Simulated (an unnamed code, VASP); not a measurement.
# SnTeSe in two plane-wave programs, part 3 of 3

Aim: how closely do two programs agree when they are given the same cell, functional and k mesh? The cell is taken from a series of runs on this material, whose earlier steps may have relaxed, scaled, displaced or heated it; both programs get it as it stands.

VASP 6.6.1 and the unnamed code.

So far: Set-up; the unnamed code: zone-centre phonons, PBE, pair 1; VASP: zone-centre phonons, PBE, pair 1; Differences.

**5. The unnamed code: zone-centre phonons, PBE, pair 2**

Level of this step: the unnamed code beside VASP: Kohn-Sham DFT, plane waves, PBE (unnamed code).

Second derivatives magnify differences that forces hide, and they need a tight electronic threshold.

The cell is taken from a series of runs on this material, whose earlier steps may have relaxed, scaled, displaced or heated it; both programs get it as it stands.

File input.yaml:

```yaml
crystal:
  lattice:
    - [3.9526861559, 0.0, 0.0]
    - [-1.9763430779, 3.4231266242, 0.0]
    - [0.0, 0.0, 30.0]
  atoms:
    - { symbol: Sn, position: [0.0, 0.0, 0.3354445384] }
    - { symbol: Se, position: [0.3333333333, 0.6666666667, 0.3878000341] }
    - { symbol: Te, position: [0.6666666667, 0.3333333333, 0.2734220941] }
  periodic: [true, true, false]
kpoints:
  mp_grid: { grid: [12, 12, 1] }
hamiltonian:
  xc: pbe
  pseudopotentials: { kind: paw, paw: { folder: soft_1 } }
scf:
  occupations: { method: methfessel_paxton, width: 0.2 }
output:
  eigenvalues: true
phonons:
  method: dfpt
```

The run is started by

```bash
$ dft run input.yaml --threads 8 --pin off --max-ram 16384MiB --backend cpu --events-out ev --progress --plain --runs-dir out
```

Numbers of over 12 decimals in the logs are rounded to 6 here.

The log of the run:

```text
[...]
Crystal: 3 atoms, lattice volume = 405.916 Å³
Basis set: ecut = 420 eV, 8021 PW (Γ), exchange–correlation on 54×54×432 points (8 copies of the dense FFT grid, shifted against one another)
Bands: 28, of which v1, the nominal top of the filled ones, is band 23 counted from 1 (22 counted from 0)
Symmetry: 6 space group operations
k-points: 43 of 144 (irreducible under 2 space group operations, time reversal used)
[...]
k-point 42: bands = [... 19 lower, -8.8186, -8.0078, -6.9178, -6.1793, -4.2438, -1.5675, -0.7261, -0.1485, ... 1 higher]
  ° read free of the cell's end (the report's vacuum.weakly_bound_levels)
[...]
ASR residual: 1.207e-4 → 0.000e0 eV/Å²; symmetrization residual: 2.310e-5 eV/Å²
  ASR residual per site (eV/Å²): 1.21e-4 4.02e-5 2.38e-5
  Γ frequencies (cm⁻¹): 0.00 0.00 0.00 77.74 77.74 119.55 119.55 130.58 210.88
[...]
[key lines of the parts left out:]
SCF converged after 12 iterations
Free energy (F): -18473.951833 eV
Fermi energy:    -5.132775 eV
```

It took 40 s on 8 threads of AMD EPYC 7B13 (Zen 3), shared host; peak memory 2.2 GiB.

**6. VASP: zone-centre phonons, PBE, pair 2**

The same cell, functional, mesh and smearing now go to VASP, with its own data sets.

File INCAR:

```
SYSTEM = SnTeSe
PREC = Accurate
ENCUT = 500
EDIFF = 1E-08
NELM = 120
ISMEAR = 1
SIGMA = 0.2
LREAL = .FALSE.
ALGO = Normal
GGA = PE
NBANDS = 19
LORBIT = 11
LWAVE = .FALSE.
LCHARG = .FALSE.
ISIF = 2
LDIPOL = .TRUE.
IDIPOL = 3
DIPOL = 0.5 0.5 0.332
LVHAR = .TRUE.
IBRION = 8
LASPH = .TRUE.
GGA_COMPAT = .FALSE.
NELMDL = -8
KPAR = 2
```

File POSCAR:

```
SnTeSe
1.0
    3.9526861559      0.0000000000      0.0000000000
   -1.9763430779      3.4231266242      0.0000000000
    0.0000000000      0.0000000000     30.0000000000
Sn Se Te
1 1 1
Direct
    0.0000000000      0.0000000000      0.3354445384
    0.3333333333      0.6666666667      0.3878000341
    0.6666666667      0.3333333333      0.2734220941
```

File KPOINTS:

```
Automatic mesh
0
Gamma
12 12 1
0 0 0
```

Potentials, in the order of the species: Sn_d, Se and Te (PBE family, release 64).

The run is started by

```bash
$ mpirun -np 2 vasp_std
```

The log of the run:

```text
[... set-up lines as in an earlier step ...]
 entering main loop
       N       E                     dE             d eps       ncg     rms          rms(c)
DAV:   1     0.167679309377E+03    0.16768E+03   -0.99807E+03   874   0.970E+02
DAV:   2     0.707072977582E+01   -0.16061E+03   -0.15802E+03   959   0.212E+02
DAV:   3    -0.106386338649E+02   -0.17709E+02   -0.17632E+02   933   0.806E+01
DAV:   4    -0.111760673933E+02   -0.53743E+00   -0.53578E+00   998   0.168E+01
[...]
DAV:  29    -0.110064689298E+02   -0.62981E-07    0.64371E-10   780   0.123E-04    0.652E-05
DAV:  30    -0.110064689534E+02   -0.23588E-07    0.11719E-09   743   0.485E-05    0.482E-05
DAV:  31    -0.110064689573E+02   -0.38899E-08    0.12648E-09   588   0.183E-05
   1 F= -.11006469E+02 E0= -.11006236E+02  d E =-.699743E-03
 Linear response reoptimize wavefunctions to high precision
DAV:   1    -0.110064689614E+02   -0.41055E-08    0.12687E-09   716   0.202E-05
DAV:   2    -0.110064689614E+02    0.25466E-10    0.12812E-09   576   0.745E-06
[...]
RMM:   8    -0.432715858606E-01   -0.59030E-06    0.30702E-08  5895   0.359E-04    0.648E-05
RMM:   9    -0.432716852750E-01   -0.99414E-07    0.20971E-07  6162   0.121E-04    0.302E-05
RMM:  10    -0.432716932013E-01   -0.79263E-08    0.39810E-08  5947   0.452E-05    0.122E-05
 first order change of Fermi-energy  -0.27993E-04
 force on displaced ion       3 direction 1 :  -1.824  -0.000   0.000
 Linear response progress:
  Degree of freedom:   6/  6
       N       E                     dE             d eps       ncg     rms          rms(c)
RMM:   1    -0.820168397184E-01   -0.82017E-01    0.46524E-02  1594   0.141E+00
RMM:   2    -0.721357252139E-01    0.98811E-02   -0.88182E-03  1447   0.442E-01    0.199E-01
RMM:   3    -0.716177318325E-01    0.51799E-03   -0.57912E-03  1426   0.290E-01    0.171E-01
RMM:   4    -0.695003061211E-01    0.21174E-02   -0.73553E-04  1292   0.122E-01    0.596E-02
[...]
RMM:  24    -0.697679447897E-01   -0.13302E-07    0.18253E-09   850   0.156E-06    0.240E-07
RMM:  25    -0.697679594284E-01   -0.14639E-07   -0.16976E-09   974   0.177E-06    0.108E-07
RMM:  26    -0.697679628222E-01   -0.33938E-08   -0.81854E-10   753   0.120E-06    0.590E-08
 first order change of Fermi-energy  -0.11723E+01
 force on displaced ion       3 direction 3 :  -0.000   0.000  -6.109
 Linear response finished
```

Hardware: 2 MPI ranks of Intel Xeon Platinum 8488C (Sapphire Rapids), shared host.

From OUTCAR (step 6):

```text
  Total        0.5115035      0.5115035      0.0315510      0.0000000      0.0000000      0.0000000
  in kB        2.0189363      2.0189363      0.1245336      0.0000000      0.0000000      0.0000000
  external PRESSURE =       1.3874687 kB  Pullay stress =       0.0000000 kB

 POSITION                                       TOTAL-FORCE (eV/Angst)
 -----------------------------------------------------------------------------------
      0.00000      0.00000     10.06334        -0.000000      0.000000     -0.005028
     -0.00000      2.28208     11.63400        -0.000000      0.000000      0.015264
      1.97634      1.14104      8.20266         0.000000     -0.000000     -0.010236
 -----------------------------------------------------------------------------------
    total drift:                               -0.000000     -0.000000     -0.001503

[... 2 further parts left out ...]
```

**7. Differences**

What differs besides the data sets and the points named for the pairs above, as far as they apply: the data sets hold 46 valence electrons in the unnamed code (on its PAW soft_1 files) and 26 in VASP. Total energies have different zeros and are not compared.

The two programs side by side:

```csv
quantity,unnamed code,VASP,difference
frequency 1 of the sorted lists (cm⁻¹),0.0,-43.0,+43.0
```

That frequency is where the two lists differ most. Here are all the zone-centre modes by rising frequency (cm⁻¹; imaginary ones negative). Three are rigid translations and should lie at zero:

```csv
program,modes
unnamed code,"0.0, 0.0, 0.0, 77.7, 77.7, 119.5, 119.5, 130.6, 210.9"
VASP,"-43.0, -0.3, -0.3, 78.1, 78.1, 120.1, 120.1, 126.6, 206.2"
```

Not compared: the zone-centre modes one by one (VASP has an acoustic mode far from zero). Where the cell holds vacuum, a pressure given here is an average over it and none of the material.

**8. Outcome**

```
difference in frequency 1 of the sorted lists (zone-centre phonons, PBE, pair 1) : 43 cm⁻¹
difference in frequency 1 of the sorted lists (zone-centre phonons, PBE, pair 2) : 43 cm⁻¹
```

**Reading.** The difference in frequency 1 of the sorted lists is 43 cm⁻¹ (zone-centre phonons, PBE, pair 1). The data sets hold unlike numbers of valence electrons (46 in the unnamed code and 26 in VASP), so part of the differences may come from the potentials. What causes the difference of the zone-centre phonons, PBE, pair 1 pair stays open here. What causes the difference of the zone-centre phonons, PBE, pair 2 pair stays open here. How closely two codes agree says nothing of how well the functional describes the real material.

**Rerun: the dipole correction in a response run**

Step 3, named below, is in an earlier part.

The input of VASP's phonon run in step 3 combines linear response (IBRION = 8) with the dipole correction (LDIPOL). VASP doesn't warn of that, but in this version the combination can spoil the modes that move atoms along the normal. The modes show it: a free slab can be moved in any direction at no cost, so three of them must be zero, yet only two lie within 10 cm⁻¹ of zero.

The rerun leaves the dipole correction out. Changes to INCAR:

```diff
-LDIPOL = .TRUE.
-IDIPOL = 3
-DIPOL = 0.5 0.5 0.332
-LVHAR = .TRUE.
-KPAR = 2
+KPAR = 16
```

KPAR shares the k points among the ranks. The runs of the test:

| run | LDIPOL |
| --- | --- |
| first run | on |
| rerun | off |
| finite displacements | on |

The modes in cm⁻¹, with imaginary ones negative and each column sorted, so that a row need not be the same vibration throughout:

| no. | first run | rerun | finite displacements |
| --- | --- | --- | --- |
| 1 | -43.4 | -0.2 | -0.2 |
| 2 | -0.2 | -0.2 | -0.1 |
| 3 | -0.1 | -0.1 | -0.1 |
| 4 | 74.9 | 74.9 | 74.9 |
| 5 | 81.6 | 81.6 | 81.6 |
| 6 | 118.5 | 118.5 | 118.6 |
| 7 | 125.2 | 125.5 | 125.5 |
| 8 | 127.4 | 131.5 | 131.5 |
| 9 | 207.6 | 212.8 | 213.1 |

Finite displacements (IBRION = 6) are an independent check, and do work with the dipole correction. Row by row, the rerun and that check differ by at most 0.3 cm⁻¹. The first run was on 2 MPI ranks of Intel Xeon Platinum 8488C (Sapphire Rapids), shared host. The new runs used another build of VASP 6.6.1, on 16 MPI ranks of AMD EPYC (Zen 5) in a virtual machine, shared host.

Other runs of this study shared this setting, and were rerun too (modes are numbered from the lowest):

| run | quantity | first | rerun |
| --- | --- | --- | --- |
| PBE phonon run, first cell vector 3.953 Å (step 6) | mode 1 (cm⁻¹) | -43.0 | -0.3 |
|  | mode 9 (cm⁻¹) | 206.2 | 211.4 |

Row by row, the first run and the rerun differ most at no. 1 (-43.4 against -0.2 cm⁻¹) and no. 9 (207.6 against 212.8 cm⁻¹). These values supersede the first ones. Other numbers and conclusions above still rest on the first settings, and may be off too.

[Lines on the potential files, build, host, timing and source positions are cut from VASP's logs without a mark.]

[Logs are printed without paths, hosts, clocks, repeated set-up lines and the standing remarks that a program may print on its own settings, such as how far it seeks lower states.]

[Hosts, paths, dates, database ids (printed as entryN), source tags and the programs' standing remarks are cut or masked in the printed files.]

[VASP runs that did not converge can be left out without a line of their own.]
